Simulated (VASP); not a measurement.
The system is MgSiN.

```
Mg Si N
1.0
     3.48608    0.00000    0.00000
     0.00000    3.48608    0.00000
     0.00000    0.00000    5.84664
Mg Si N
2 2 2
Cartesian
  1.7430 0.0000 1.0221
  0.0000 1.7430 4.8245
  1.7430 0.0000 3.6828
  0.0000 1.7430 2.1638
  1.7430 1.7430 0.0000
  0.0000 0.0000 0.0000
```

The cell was built from a structure type or drawn by symmetry, and may not be a known phase.

```yaml
Program: VASP 6.6.1
Task: relaxation of cell and atoms
Functional: PBE
Potentials_or_basis: VASP PAW PBE potentials, release 64 (Mg_sv, Si, N)
Cutoff: 600 eV
k_mesh: 6 × 6 × 4
Occupations: gaussian, width 0.1 eV
Spin: no spin polarisation
```

At the start: pressure 18.4 GPa; volume 11.84 Å³/atom.

Task: How do energy, volume and symmetry change on relaxing?

Result: Over 37 steps the energy falls by 303.5 meV/atom and the volume is 13.94 Å³/atom (+17.7 %); space group P4/nmm (No. 129, to 0.1 Å) before and after.

The path:
```
step  energy change (eV)  largest force (eV/Å)  pressure (GPa)  volume (Å³)
   1              0.0000                1.0720           18.35        71.05
   2             -0.6427                1.1983           -3.99        85.91
   3             -0.6732                1.0550           -0.74        82.83
   4             -0.7988                0.7722           -0.45        83.26
   5             -1.0188                0.5287            0.92        84.55
   6             -1.0494                0.4408            1.88        85.19
   7             -1.0641                0.1401           -2.51        89.39
   8             -1.0787                0.2227           -0.78        87.62
   9             -1.1002                0.1121           -0.08        87.45
  10             -1.1320                0.2177            1.70        86.98
  11             -1.0902                0.6294            6.16        85.96
  12             -1.1374                0.2829            2.53        86.77
  13             -1.1430                0.2946            2.57        86.85
  14             -1.1602                0.3224            2.63        87.07
  15             -1.1921                0.3309            2.83        87.50
  16             -1.2337                0.4620            3.35        88.32
  17             -1.2549                0.7871            4.10        89.76
  18             -1.2968                0.7591            1.32        92.01
  19             -1.2968                0.7591            1.31        92.02
  20             -1.3382                0.6943            0.61        92.19
  21             -1.4363                0.5164           -1.41        92.71
  22             -1.5161                0.1883           -5.17        93.74
  23             -1.5578                0.2410           -4.63        92.80
  24             -1.6511                0.4042           -2.93        90.01
  25             -1.6744                0.6328            0.24        84.60
  26             -1.6904                0.4652           -1.36        86.82
  27             -1.7140                0.4334           -0.95        86.34
  28             -1.7664                0.4055            0.46        84.89
  29             -1.7847                0.3157            3.81        82.00
  30             -1.7938                0.3869            2.31        83.19
  31             -1.8162                0.1535            0.47        83.98
  32             -1.8180                0.0940           -0.19        84.26
  33             -1.8188                0.0810           -0.15        84.16
  34             -1.8204                0.0482            0.02        83.84
  35             -1.8193                0.0417            0.35        83.21
  36             -1.8207                0.0418            0.12        83.64
  37             -1.8213                0.0139           -0.03        83.66
```

Final structure:
```yaml
crystal:
  lattice:
    - [3.42085, 0.00000, 0.00000]
    - [0.00000, 3.42085, 0.00000]
    - [0.00000, 0.00000, 7.14898]
  atoms:
    - { symbol: Mg, position: [0.50000, 0.00000, 0.16461] }
    - { symbol: Mg, position: [0.00000, 0.50000, 0.83539] }
    - { symbol: Si, position: [0.50000, 0.00000, 0.54135] }
    - { symbol: Si, position: [0.00000, 0.50000, 0.45865] }
    - { symbol: N, position: [0.50000, 0.50000, 0.00000] }
    - { symbol: N, position: [0.00000, 0.00000, 0.00000] }
```

Caveat: the cutoff is under 1.25 times the usual one of these potentials, so pressure, stress and relaxed cells hold a basis-set (Pulay) error; the volume moved by over 15 % at a fixed basis, so the end points are rough.

Checking the settings:

A setting needs another look in the VASP run above. ENCUT = 600 eV leaves little margin over the default cutoff (ENMAX) of the Mg_sv potential. An incomplete basis shows most in the stress, where it acts as a false pressure (Pulay stress), and so also in a relaxed cell. The usual choice for stresses is about 1.3 times the largest ENMAX.

The run was repeated with this line in the INCAR, all else as before:

```
ENCUT = 650
```

|  | first run | second run |
| --- | --- | --- |
| relaxed volume per atom (Å³) | 13.94 | 14.25 |
| relaxed length of the first cell vector (Å) | 3.421 | 3.424 |
| relaxed length of the third cell vector (Å) | 7.149 | 7.292 |

With the change the relaxed volume per atom grows by 0.31 Å³ (2.2 %). As far as this setting goes, the second run's values are the better ones. But the second run ends far from its input cell, whose plane waves it kept, so it should be relaxed again from there. The other settings and the input cell are as before, and weren't tested. The table's cell vectors are those of the input file, which needn't be the axes named or drawn above.

Both runs used VASP 6.6.1, the later one in a build with local bug fixes that don't change this comparison. The second took 25 min on one core of an Intel Xeon Platinum 8375C, on a shared host.

Launch command:

```sh
cat potpaw_PBE.64/Mg_sv/POTCAR potpaw_PBE.64/Si/POTCAR potpaw_PBE.64/N/POTCAR > POTCAR
mpirun -np 1 vasp_std > vasp.out
```
